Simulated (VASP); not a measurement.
**SiC: dielectric tensor with r2SCAN**

The system is SiC.

```
Si C
1.0
     0.00000    2.19983    2.16396
     2.19983    0.00000    2.16396
     2.19983    2.19983    0.00000
Si C
1 1
Direct
  0.00000 0.00000 0.00000
  0.25000 0.25000 0.25000
```

This cell differs from its parent crystal: epitaxial xy strain +1.0%.

```json
{
  "Program": "VASP 6.6.1",
  "Task": "dielectric tensor",
  "Functional": "r2SCAN",
  "Potentials or basis": "VASP PAW PBE potentials, release 64 (Si, C)",
  "Cutoff": "520 eV",
  "k mesh": "8 × 8 × 8",
  "Occupations": "gaussian, width 0.01 eV",
  "Spin": "no spin polarisation",
  "Dipole correction": "no",
  "Further INCAR settings": "ALGO = Normal; EDIFF = 1e-08"
}
```

| Quantity | Value |
| --- | --- |
| Band gap on the k mesh | 1.56 eV (least direct gap 5.02 eV) |
| Electronic dielectric tensor (diagonal) | 6.55, 6.55, 6.49 |
| Born charges (mean of the diagonal) | Si +2.69; C -2.69 e |

Levels at points of the mesh, in eV from the valence-band top:
```
           k point  band 1  band 2  band 3  band 4  band 5  band 6  band 7  band 8
(0.00, 0.00, 0.00)  -16.16   -0.11   -0.11    0.00    6.60    7.65    7.70    7.70
(0.50, 0.00, 0.00)  -12.58   -8.83   -1.28   -1.08    5.77    7.50    7.77   10.81
(0.50, 0.50, 0.00)  -11.04   -7.95   -3.51   -3.51    1.56    4.50   14.85   14.85
(0.50, 0.00, 0.50)  -11.17   -8.16   -3.34   -3.31    1.71    4.80   14.66   15.19
```

Electronic dielectric tensor:
```
6.55 0.00 0.00
0.00 6.55 0.00
0.00 0.00 6.49
```

Born effective charge tensors (e):
atom 1, Si
```
2.70 0.00 0.00
0.00 2.70 0.00
0.00 0.00 2.66
```
atom 2, C
```
-2.70  0.00  0.00
 0.00 -2.70  0.00
 0.00  0.00 -2.66
```

Dipole moments of the cell (e·Å, modulo the quantum; the electronic one includes what the last applied field induces): ionic 4.400, 4.400, 4.328; electronic 0.003, 0.003, 0.009

Wall time 17 min on 1 thread of Intel(R) Xeon(R) Platinum 8259CL CPU @ 2.50GHz (Skylake/Cascade Lake), with other jobs on the host, peak memory 0.3 GiB.

Caveat: the cell differs from its parent crystal (epitaxial xy strain +1.0%). A k mesh can miss the band edges.

A second look at the settings:

The output of the VASP run above holds a warning:

```
One or more components of EFIELD_PEAD are too large for comfort. In
all probability, you are too near to the onset of Zener tunneling.
Possible SOLUTIONS:
) Choose a smaller electric field.
) Use a less dense grid of k-points.
```

The finite field is too strong for this gap and k mesh. Near the onset of Zener tunnelling the polarised state is no longer stable, and the response needn't be linear. A weaker field also needs a tight EDIFF, as the signal shrinks with it.

The run was repeated with this line in the INCAR, and nothing else changed:

```
EFIELD_PEAD = 0.002 0.002 0.002
```

The warning no longer appears.

|  | first run | second run |
| --- | --- | --- |
| electronic dielectric constant, mean of the diagonal | 6.53 | 6.68 |
| largest Born charge in size, mean of the diagonal (e) | 2.69 | 2.75 |

With the change the largest Born charge rises by 0.06 e and the dielectric constant rises by 0.15 (2.3 %). The weaker field's signal is nearer the noise of the electronic convergence, so the difference is a guide to the uncertainty rather than a correction.

Both runs used VASP 6.6.1, the later one in a build with local bug fixes that don't change this comparison. The second took 282 s on one core of an Intel Xeon 6975P-C, on a shared host.

Launch command:

```sh
cat potpaw_PBE.64/Si/POTCAR potpaw_PBE.64/C/POTCAR > POTCAR
mpirun -np 1 vasp_std > vasp.out
```
